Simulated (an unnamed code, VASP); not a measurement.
## NaIr2: VASP beside the unnamed code

INCAR

```
SYSTEM = NaIr2
ALGO = Normal ; EDIFF = 1E-7
EDIFFG = -0.04 ; ENCUT = 600
GGA = PE ; IBRION = 2
ISIF = 3 ; ISMEAR = 0
LASPH = .TRUE. ; LCHARG = .FALSE.
LREAL = .FALSE. ; LWAVE = .FALSE.
NELM = 60 ; NSW = 90
PREC = Accurate ; SIGMA = 0.1
```

Contents of KPOINTS:

```
k-points
0
G
  4 4 4
  0 0 0
```

File POSCAR:

```
NaIr2
1.0
    4.1320738899      0.0000000000      0.0000000000
    0.0000000000      4.1320738899      0.0000000000
    0.0000000000      0.0000000000      5.9485961258
Na Ir
2 4
Direct
    0.0000000000      0.0000000000      0.0000000000
    0.5000000000      0.5000000000      0.5000000000
    0.0000000000      0.5000000000      0.2030000000
    0.0000000000      0.5000000000      0.7030000000
    0.5000000000      0.0000000000      0.2970000000
    0.5000000000      0.0000000000      0.7970000000
```

Input for the unnamed code:

```yaml
crystal:
  lattice:
    - [4.1320738899, 0.0, 0.0]
    - [0.0, 4.1320738899, 0.0]
    - [0.0, 0.0, 5.9485961258]
  atoms:
    - { symbol: Na, position: [0.0, 0.0, 0.0] }
    - { symbol: Na, position: [0.5, 0.5, 0.5] }
    - { symbol: Ir, position: [0.0, 0.5, 0.203] }
    - { symbol: Ir, position: [0.0, 0.5, 0.703] }
    - { symbol: Ir, position: [0.5, 0.0, 0.297] }
    - { symbol: Ir, position: [0.5, 0.0, 0.797] }
basis:
  ecutwfc: 420
kpoints:
  mp_grid: { grid: [4, 4, 4] }
hamiltonian:
  xc: pbe
scf:
  occupations: { method: gaussian, width: 0.1 }
  lower_state_search: "off"
output:
  forces: true
  stress: true
  eigenvalues: true
relax:
  adjacent_minimum: "off"
  f_tol: 0.04
  max_steps: 70
  cell: { stress_tol: 0.4 }
```

Alike in both runs: task relaxation of cell and atoms; functional PBE; k mesh 4 × 4 × 4; occupations gaussian, width 0.1 eV; no spin polarisation.

|  | VASP | unnamed code |
| --- | --- | --- |
| version | VASP 6.6.1 | unnamed code |
| potentials or method | VASP PAW PBE potentials, release 64 (Na_pv, Ir) | scalar-relativistic, plane waves, PAW |
| plane-wave cutoff (eV) | 600 | 420 |
| valence electrons in the cell | 50 | 86 |

```csv
,VASP,unnamed code,unnamed code less VASP
"gap on the k mesh at the Fermi level, each at its own relaxed structure (eV)",none,none,-
relaxed volume (Å³/atom),21.44,21.67,+0.236
relaxed length of the cell vector where the two differ most in proportion (Å),4.736,10.572,+5.8356
```

A gap of «none» marks a metal or a gap that the smearing closes. One of these differences is far larger than is usual between the two programs; its cause wasn't traced. VASP's potentials hold 50 valence electrons a cell and the unnamed code's 86, so a difference there can come from the potentials and not from the codes.

The k mesh is coarse, so the values compare programs but aren't converged. Spin-orbit coupling is off throughout. Noted on VASP's run: the volume moved by over 15 %; too few bands were computed for a metal, which may touch its energy and stress.

How long it took:

- unnamed code: 106 s of wall time on 1 thread of an Intel Xeon 6975P-C (Granite Rapids), started by `dft run input.yaml --threads 1 --pin off --max-ram 2560MiB --backend cpu --events-out ev --progress --plain --runs-dir out`.

Each time is that of a single run on a host shared with other jobs, which can slow it. The unnamed code's time covers its whole relaxation, of 33 steps. The unnamed code was a development build.

Refining the calculation:

The output of the VASP run above holds a warning:

```
Your highest band is occupied at some k-points! Unless you are
performing a calculation for an insulator or semiconductor, without
unoccupied bands, you have included TOO FEW BANDS!! Please increase
the parameter NBANDS in file INCAR to ensure that the highest band
is unoccupied at all k-points. It is always recommended to include
a few unoccupied bands to accelerate the convergence of
molecular-dynamics runs (even for insulators or semiconductors),
since the presence of unoccupied bands improves wavefunction
prediction and helps to suppress 'band-crossings'.
```

With 30 bands the highest one wasn't always empty. A run without an empty band can't tell whether further states should be occupied, and if they should, its results are off.

The run was repeated with this line in the INCAR, all else as before:

```
NBANDS = 42
```

The warning no longer appears.

|  | first run | second run |
| --- | --- | --- |
| relaxed volume per atom (Å³) | 21.44 | 21.39 |
| relaxed length of the third cell vector (Å) | 4.736 | 4.737 |

Here the values hardly move, which could only be known by checking.

Both runs used VASP 6.6.1, the later one in a build with local bug fixes.
